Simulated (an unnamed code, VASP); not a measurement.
# SnO2: VASP beside the unnamed code, part 2 of 2

Aim: how closely do two programs agree when they are given the same cell, functional and k mesh? The cell is taken from a series of runs on this material, whose earlier steps may have relaxed, scaled, displaced or heated it; both programs get it as it stands.

VASP 6.6.1 and the unnamed code.

So far: Starting point; VASP: zone-centre phonons, PBE.

## (3) the unnamed code: zone-centre phonons, PBE

Level of this step: the unnamed code beside VASP: Kohn-Sham DFT, plane waves, PBE (unnamed code).

The unnamed code runs on its PAW soft_1 files.

The same cell, functional and mesh now go to the unnamed code, which takes its cutoff from its data sets.

input.yaml reads:

```yaml
crystal:
  lattice:
    - [3.1324402815, 0.0, 0.0]
    - [-1.5662201407, 2.7127728596, 0.0]
    - [0.0, 0.0, 28.7]
  atoms:
    - { symbol: Sn, position: [0.3333333333, 0.6666666667, 0.3484320557] }
    - { symbol: O, position: [0.6666666667, 0.3333333333, 0.391207754] }
    - { symbol: O, position: [0.6666666667, 0.3333333333, 0.3056563575] }
  periodic: [true, true, false]
kpoints:
  mp_grid: { grid: [12, 12, 1] }
hamiltonian:
  xc: pbe
  pseudopotentials: { kind: paw, paw: { folder: soft_1 } }
scf:
  occupations: { method: fixed }
output:
  eigenvalues: true
phonons:
  method: dfpt
```

Command:

```sh
> dft run input.yaml --threads 4 --pin off --max-ram 16384MiB --backend cpu --events-out ev --progress --plain --runs-dir out
```

Numbers of over 12 decimals in the logs are rounded to 6 here.

What it wrote:

```text
Warning: crystal.symmetry: narrowed to the stabiliser of the run's FFT grids — unitary ops 12 → 6. A phonons.method: dfpt run fills in the rows of the dynamical matrix that it does not solve by its symmetry operations, which is exact only for operations that map its FFT grids onto themselves: filled in by any other, the frequencies could depend on the order in which like atoms are typed, or, by more than the grids' own error, on where the crystal sits among the grids' points. Excluded: 6 operations. The run can therefore solve more perturbations, solve them on more k-points, or both, and cost more. [rest of the remark cut]
Engine: dft, aarch64-unknown-linux-gnu
Pseudopotentials: kind: paw
Pseudopotential: Sn, paw, valence charge 14, recommended cutoff 420 eV (normal), soft_1/Sn.paw
Pseudopotential: O, paw, valence charge 6, recommended cutoff 420 eV (normal), soft_1/O.paw
Functional definition: PBE
  parameter kappa = 0.804
  parameter beta = 0.066725
  exchange = pbe_x(kappa = kappa, mu = beta*pi^2/3)
  correlation = pbe_c(beta = beta)
Crystal: 3 atoms, lattice volume = 243.881 Å³
Basis set: ecut = 420 eV, 4727 PW (Γ), exchange–correlation on 48×48×384 points (8 copies of the dense FFT grid, shifted against one another)
Bands: 17, of which v1, the nominal top of the filled ones, is band 13 counted from 1 (12 counted from 0)
Symmetry: 12 space group operations
k-points: 43 of 144 (irreducible under 2 space group operations, time reversal used)
Non-local potential: Sn, projectors of the file, l = 0: 2, l = 1: 2, l = 2: 2, l = 3: 1
Non-local potential: O, projectors of the file, l = 0: 2, l = 1: 2, l = 2: 1
PAW form: soft (Blöchl's): semilocal exchange-correlation on the pseudo side does not see the compensation charge
PAW one-centre angular grid: Sn, 590 points (default); XC on 64 Gauss nodes
PAW one-centre angular grid: O, 110 points (default); XC on 64 Gauss nodes
Initial density: superposition of atomic densities (neutral atoms: chi_scale 0, normalization atom)
Initial wavefunctions: pseudopotential atomic-orbital guess
Functional: x = pbe(κ = 0.804, μ = 0.219515), c = pbe(β = 0.066725)
SCF iter   1: F=—  HF=-7160.107569 eV  |F-HF|=—  |Δ(HF+E_count)|=         —  Δρ=6.16e-2  dr2=1.13e1  ethr=3.10e-3  ⟨swp⟩=7.3  Hψ=4428  notcnv=0  defer=85
preconditioner: auto → none  [insulator: Δε(μ)=2.307 eV  Ē_g=18.483 eV  n_scr=16 (ndim 8)  ℏωp=12.1 eV  f_vac=0.800  ε∞_Penn≈1.4]
SCF iter   2: F=—  HF=-7158.617556 eV  |F-HF|=—  |Δ(HF+E_count)|=    1.49e0  Δρ=5.37e-2  dr2=5.72e0  ethr=3.10e-3  ⟨swp⟩=5.7  Hψ=2946  notcnv=0  defer=85
SCF iter   3: F=—  HF=-7157.160416 eV  |F-HF|=—  |Δ(HF+E_count)|=    1.46e0  Δρ=9.99e-3  dr2=1.17e-1  ethr=3.10e-3  ⟨swp⟩=5.2  Hψ=2559  notcnv=0  defer=83
SCF iter   4: F=—  HF=-7157.147050 eV  |F-HF|=—  |Δ(HF+E_count)|=   1.34e-2  Δρ=1.79e-3  dr2=1.17e-2  ethr=4.52e-4  ⟨swp⟩=3.7  Hψ=1904  notcnv=0  defer=85
SCF iter   5: F=—  HF=-7157.142698 eV  |F-HF|=—  |Δ(HF+E_count)|=   4.35e-3  Δρ=6.24e-4  dr2=7.36e-4  ethr=4.49e-5  ⟨swp⟩=3.7  Hψ=1628  notcnv=0  defer=86
SCF iter   6: F=—  HF=-7157.142484 eV  |F-HF|=—  |Δ(HF+E_count)|=   2.14e-4  Δρ=1.82e-4  dr2=6.14e-5  ethr=2.83e-6  ⟨swp⟩=3.6  Hψ=1838  notcnv=0  defer=86
SCF iter   7: F=—  HF=-7157.142473 eV  |F-HF|=—  |Δ(HF+E_count)|=   1.10e-5  Δρ=5.10e-5  dr2=3.68e-6  ethr=2.36e-7  ⟨swp⟩=3.0  Hψ=1638  notcnv=0  defer=86
SCF iter   8: F=—  HF=-7157.142474 eV  |F-HF|=—  |Δ(HF+E_count)|=   6.89e-7  Δρ=8.45e-6  dr2=1.07e-7  ethr=1.42e-8  ⟨swp⟩=3.2  Hψ=1706  notcnv=0  defer=84
SCF iter   9: F=—  HF=-7157.142476 eV  |F-HF|=—  |Δ(HF+E_count)|=   2.41e-6  Δρ=6.63e-7  dr2=7.67e-10  ethr=4.11e-10  ⟨swp⟩=3.6  Hψ=1501  notcnv=0  defer=82
SCF iter  10: F=-7157.142476 eV  HF=-7157.142476 eV  |F-HF|=6.37e-12  |Δ(HF+E_count)|=  9.78e-10  Δρ=1.63e-7  dr2=2.62e-11  ethr=1.00e-12  ⟨swp⟩=23.4  Hψ=9035  notcnv=0
SCF 1 converged in 10 iterations: F = -7157.142476 eV  dr2 = 2.62e-11
  greatest PAW one-centre occupation: 0.994 electrons in one spin orbital (limit 2), on the Sn atom at site 0 (counted from 0), in its partial waves of l = 2
DFPT response loops at Γ: preconditioner auto → none (the input reference at scf.mixing.eps_inf says where Resta's filter doesn't serve); β = 0.50; Broyden in place of MSR1
SCF converged after 10 iterations
Free energy (F): -7157.142476 eV
Harris-Foulkes:  -7157.142476 eV  (|F-HF|=6.37e-12)
Internal energy: -7157.142476 eV  (E = F + TS)
E sigma→0 (E₀):  -7157.142476 eV
Fermi energy:    -8.380425 eV
--- Per-component energies (eV) ---
  E_band       = -524.693719
  E_kinetic    = 502.391445
  E_local      = -45231.022424  (includes V_loc(G=0)·N_el)
  E_nonlocal   = 249.247326
  E_hartree    = 22314.019949
  E_xc         = -267.163919
  E_vxc        = -260.733504  (∫ρ·V_xc dr)
  E_paw        = -4696.551039  (= ΣΔE_a)
  E_vpaw       = -412.617960  (= ΣTr[D̂ρ^β])
  E_aug_tail   = 0.001691  (compensation charges beyond the density's cutoff)
  E_ewald      = 19971.934495
  E_smearing   = -0.000000  (= −TS)
  E_closure    = -0.000000  (closes the sum)
  Σ components = -7157.142476   (vs F -7157.142476, Δ=0.00e0)
--- Band table (eV; the first three rows and the last of 43) ---
  k-point 0: bands = [... 9 lower, -9.8262, -9.2428, -9.2428, -9.0147, -7.8575, -2.8932, -0.3486, -0.1092]
  k-point 1: bands = [... 9 lower, -9.9172, -9.5004, -9.2546, -8.9749, -7.4474, -2.5649, -0.2295, 0.0306]
  k-point 2: bands = [... 9 lower, -10.1599, -10.1079, -9.2868, -8.8727, -6.6937, -1.7553, -0.3057, 0.2248]
  k-point 42: bands = [... 9 lower, -11.5866, -11.4335, -9.9517, -8.4469, -4.5008, -3.1312, 0.8862, 1.2093]
--- Phonons (Γ-DFPT): 6 representative perturbations + reference, on 43 of 144 k-points (Σ response iterations 28) ---
  ASR residual: 3.963e-5 → 0.000e0 eV/Å²; symmetrization residual: 1.134e-5 eV/Å²
  The last average, over the group as it would stand without the narrowing to the FFT grids, took up to 1.697e-6 eV/Å² of the zone centre's force constants
  ASR residual per site (eV/Å²): 3.96e-5 3.64e-5 2.84e-5
  Γ frequencies (cm⁻¹): -115.94 -115.94 0.00 0.00 0.00 312.01 312.01 499.03 617.11
  non-analytic LO–TO correction: not included (Born effective charges unavailable; polar crystals: no LO–TO splitting at Γ)
```

Wall time 36 s (4 threads of Arm Neoverse V1, shared host); peak memory 0.97 GiB.

## (4) Differences

Known differences besides the potentials themselves: fixed occupations in the unnamed code, narrow Gaussian smearing in VASP; the unnamed code cuts the interaction across the vacuum, VASP repeats the sheet with a dipole correction (LDIPOL); the cutoff is 420 eV in the unnamed code and 600 eV in VASP. Total energies have different zeros and are not compared.

The two programs side by side:

```tsv
quantity	unnamed code	VASP	difference
frequency 3 of the sorted lists (cm⁻¹)	0.0	-37.8	+37.8
```

That frequency is where the two lists differ most. Here are all the zone-centre modes by rising frequency (cm⁻¹; imaginary ones negative). Three are rigid translations and should lie at zero:

```tsv
program	modes
unnamed code	-115.9, -115.9, 0.0, 0.0, 0.0, 312.0, 312.0, 499.0, 617.1
VASP	-103.6, -103.6, -37.8, -0.2, -0.2, 317.1, 317.1, 525.4, 618.4
```

Not compared: the zone-centre modes one by one (VASP has an acoustic mode far from zero). Where the cell holds vacuum, a pressure given here is an average over it and none of the material.

## (5) Results

```yaml
difference_in_frequency_3_of_the_sorted_lists_zone_centre_phonons_pbe: 38 cm⁻¹
```

What this shows: The difference in frequency 3 of the sorted lists is 38 cm⁻¹ (zone-centre phonons, PBE). What causes the difference of the zone-centre phonons, PBE pair stays open here. How closely two codes agree says nothing of how well the functional describes the real material.

[Lines on the potential files, build, host, timing and source positions are cut from VASP's logs without a mark.]

[Logs are printed without paths, hosts, clocks, repeated set-up lines and the standing remarks that a program may print on its own settings, such as how far it seeks lower states.]

[Hosts, paths, dates, database ids (printed as entryN), source tags and the programs' standing remarks are cut or masked in the printed files.]

[VASP runs that did not converge can be left out without a line of their own.]
